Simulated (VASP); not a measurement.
## GaN: kohn-Sham gap at PBE against volume ratio, fitted and tested on a withheld row

System: GaN, 1 Ga and 1 N in the cell, space group F-43m. From the study “G0W0 gap of GaN against strain”.

Method: GW series: G0W0 on PBE; plane waves and PAW (VASP 6.6.1). A straight line through gap against the logarithm of the volume has a slope of -8.34 eV for G0W0 and -6.44 eV for PBE, which is 23 % shallower; it misses the G0W0 points by up to 4 meV. A parabola through the other points puts the gap at ratio 1.03 at 2.622 eV, against 2.618 eV computed; left out in turn, the inner points are missed by up to 4 meV. Spin-orbit coupling is left out; with Ga in the cell it can split or shift band edges, by an amount that depends on which atoms form them and isn't tested here.

Computed values, one withheld:

| volume ratio | Kohn-Sham gap at PBE (eV) |
| --- | --- |
| 0.94 | 2.1171 |
| 0.97 | ? |
| 1 | 1.7225 |
| 1.03 | 1.5309 |
| 1.06 | 1.3452 |

**Question.** What kohn-Sham gap at PBE should the row at volume ratio = 0.97 hold? Fit a suitable law to the other rows.

**Law.** While the same band edges bound the gap, it moves smoothly with the deformation; a parabola in u = ln(V/1) holds the slope and its change. In symbols, E_g = c0 + c1 u + c2 u², with kohn-Sham gap at PBE in eV.

**Fit.** Least squares on 4 rows gives c0 = 1.72212, c1 = -6.4296 and c2 = -0.728588.

| volume ratio | u | computed | fit | computed − fit |
| --- | --- | --- | --- | --- |
| 0.94 | -0.061875 | 2.1171 | 2.11716 | -0.00006 |
| 1 | 0 | 1.7225 | 1.72212 | 0.00038 |
| 1.03 | 0.029559 | 1.5309 | 1.53143 | -0.00053 |
| 1.06 | 0.058269 | 1.3452 | 1.34500 | 0.00020 |

The slope at u = 0 is -6.43 eV per unit of ln V, the volume deformation potential of the gap.

**Prediction.** At volume ratio = 0.97, u = -0.030459, so the law predicts 1.91728 eV. The computed value is 1.9201 eV, 0.00282 above the prediction (0.1 % of it). The row lies between fitted rows, so this is an interpolation.

Wall times in the study that this comes from, which may hold more runs than are used here (VASP, PBE, GaN, 2 atoms, k-mesh 6×6×6, cutoff 450 eV), all on 8 MPI ranks of Intel Xeon 6975P-C (Granite Rapids), shared host:

| run | bands | screening cutoff | runs | wall time |
| --- | --- | --- | --- | --- |
| SCF and bands | – | – | 1 | 2.8 s |
| empty bands | – | – | 5 | 2 to 2.2 s each |
| G0W0 | 96 | 150 eV | 5 | 48 to 49 s each |
| SCF | – | – | 3 | 1.6 s each |

Each time is that of one step. Some steps read the files of earlier runs, which need not all be listed here.

## Rerun on a finer frequency grid

The frequency grid of the run of G0W0 on PBE for GaN with 96 bands and a gap of 2.379 eV drew no warning, which doesn't mean that it is fine enough. NOMEGA = 48 has to cover frequencies up to 212 eV, and near 10 eV its points are 0.49 eV apart. A coarse grid also brings a wide broadening, because the default CSHIFT goes as OMEGAMAX/NOMEGA, and that shifts the quasiparticle levels.

The rerun takes more frequencies, sets the end of the grid's dense part (OMEGAMAX), and fixes CSHIFT so that grid and broadening can be tested one at a time. After a fresh ground state and empty bands, the GW step runs with these changes:

```diff
-NOMEGA = 48
+NOMEGA = 384
+MAXMEM = 1400
+OMEGAMAX = 30
+CSHIFT = 0.2
```

MAXMEM only caps each rank's memory. Started by `mpirun -np 8 vasp_std`, it gives these band edges in OUTCAR:

```text
 k-point   1 :       0.0000    0.0000    0.0000
  band No.  KS-energies  QP-energies   sigma(KS)   V_xc(KS)     V^pw_x(r,r')   Z            occupation Imag(sigma)
    ...
      9       4.4991       4.0463     -18.0949     -17.4872     -20.9665       0.7452       2.0000       0.0304
     10       5.8443       6.3766     -12.5121     -13.1958      -9.1456       0.7785       0.0000      -0.0426
```

One finer run alone wouldn't show convergence, so it is part of a series:

| run | NOMEGA | OMEGAMAX (eV) | CSHIFT (eV) | spacing near 10 eV (eV) | gap (eV) | wall time |
| --- | --- | --- | --- | --- | --- | --- |
| first run | 48 | default | default | 0.49 | 2.379 | 48 s |
| the same again | 48 | default | default | 0.49 | 2.379 | 72 s |
| test | 192 | 30 | 0.4 | 0.30 | 2.360 | 84 s |
| test | 192 | 30 | 0.2 | 0.30 | 2.329 | 82 s |
| rerun | 384 | 30 | 0.2 | 0.15 | 2.330 | 96 s |

Doubling the grid from 192 to 384 points moves the gap by 1 meV. Halving the broadening from 0.4 to 0.2 eV moves it by 31 meV. So the frequency integration is now good to about 0.03 eV. The first run was on 8 MPI ranks of Intel Xeon 6975P-C (Granite Rapids), shared host. The new runs used another build of VASP 6.6.1, on 8 MPI ranks of AMD EPYC (Zen 4) in a virtual machine, shared host.

Each of these GW runs was repeated in this way:

| run | first gap (eV) | rerun (eV) | change (eV) | NOMEGA | last doubling (eV) | wall time, on various hosts |
| --- | --- | --- | --- | --- | --- | --- |
| G0W0 on PBE, first cell vector 3.218 Å | 2.618 | 2.584 | -0.034 | 48 → 384 | +0.002 | 49 s (8 ranks) → 2.5 min (8 ranks) |
| G0W0 on PBE, first cell vector 3.249 Å | 2.379 | 2.330 | -0.049 | 48 → 384 | +0.001 | 48 s (8 ranks) → 96 s (8 ranks) |

The coarse grids put every gap too high, by 0.03 to 0.05 eV. The reruns' values replace them. Differences between these gaps change by up to 0.014 eV. The slope of the gap against ln V (from 5 runs) becomes -8.54 eV in place of -8.34 eV. Any other number above that rests on the quasiparticle levels is still that of the coarse grid. The reruns keep the bands, response cutoff and k mesh of the first, so they say nothing about convergence in those.

[Hosts, paths, dates, database ids (printed as entryN), source tags and the programs' standing remarks are cut or masked in the printed files.]

[Pressures printed for these runs are not shown converged in the cutoff: they can be off by several GPa and have the wrong sign.]

[In band tables of VASP the shares of atoms and orbitals are scaled to a sum of 1 inside the atoms' spheres.]
